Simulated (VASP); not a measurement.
Runs of VASP 6.6.1 on BiW2. The structure is that of space group Fm-3m (No. 225), or close to it. The cells are those of the table. 

| task | cell | k mesh | cutoff (eV) | gap on the mesh (eV) | pressure (GPa) | relaxed volume (Å³/atom) |
| --- | --- | --- | --- | --- | --- | --- |
| single point | a = 4.528 Å, angles 60.0°, 3 atoms | 12 × 12 × 12 | 520 | none | 0.1 | - |
| single point | a = 4.430 Å, angles 60.0°, 3 atoms | 6 × 6 × 6 | 520 | none | 11.2 | - |
| single point | a = 4.527 Å, angles 60.0°, 3 atoms | 6 × 6 × 6 | 520 | none | 0.0 | - |
| relaxation of cell and atoms | relaxed from a = 4.527 Å, angles 60.0°, 3 atoms | 12 × 12 × 12 | 600 | - | 0.0 | (a) |
| relaxation of cell and atoms | relaxed from a = 4.430 Å, angles 60.0°, 3 atoms | 6 × 6 × 6 | 600 | - | 0.0 | 21.88 |

Alike in all rows: level PBE; potentials or basis VASP PAW PBE potentials, release 64 (Bi_d, W_sv); no spin polarisation; smearing gaussian 0.1 eV.

Question: Fill in the values left out.

Answer: (a) 21.91.

Caveats: spin-orbit coupling is left out, which moves the levels of the heavy elements; the highest band isn't always empty, so the run may have too few bands (at least some runs); the cell stands under pressure (at least some runs).

A k mesh can miss the band edges, and the runs leave out spin-orbit coupling on Bi, W.

A gap of «none» marks levels without a gap at the run's occupations.

Wall times with 3 atoms in the input: PBE single point (3 runs), 63 s to 7.1 min each; PBE cell relaxation (2 runs), 3.2 to 14 min each. They ran on one MPI rank of virtual AMD Turin. Launch command: `mpirun -np 1 vasp_std > vasp.out`. The times give a sense of scale, and aren't a controlled comparison. The hosts were shared, so the times are rough.

Checking the settings:

The output of one of the VASP runs behind these results (BiW2, PBE, 6×6×6 mesh) holds a warning:

```
Your highest band is occupied at some k-points! Unless you are
performing a calculation for an insulator or semiconductor, without
unoccupied bands, you have included TOO FEW BANDS!! Please increase
the parameter NBANDS in file INCAR to ensure that the highest band
is unoccupied at all k-points. It is always recommended to include
a few unoccupied bands to accelerate the convergence of
molecular-dynamics runs (even for insulators or semiconductors),
since the presence of unoccupied bands improves wavefunction
prediction and helps to suppress 'band-crossings'.
```

With 25 bands the highest one wasn't always empty. A run without an empty band can't tell whether further states should be occupied, and if they should, its results are off.

So the calculation was run again with this line in the INCAR, and nothing else changed:

```
NBANDS = 35
```

The warning no longer appears.

|  | first run | second run |
| --- | --- | --- |
| relaxed volume per atom (Å³) | 21.88 | 21.88 |
| relaxed length of the first cell vector (Å) | 4.528 | 4.528 |

Here the values hardly move, which could only be known by checking.

Both runs used VASP 6.6.1, the later one in a build with local bug fixes. The second took 52 s on one core of an Intel Xeon 6975P-C, on a shared host.
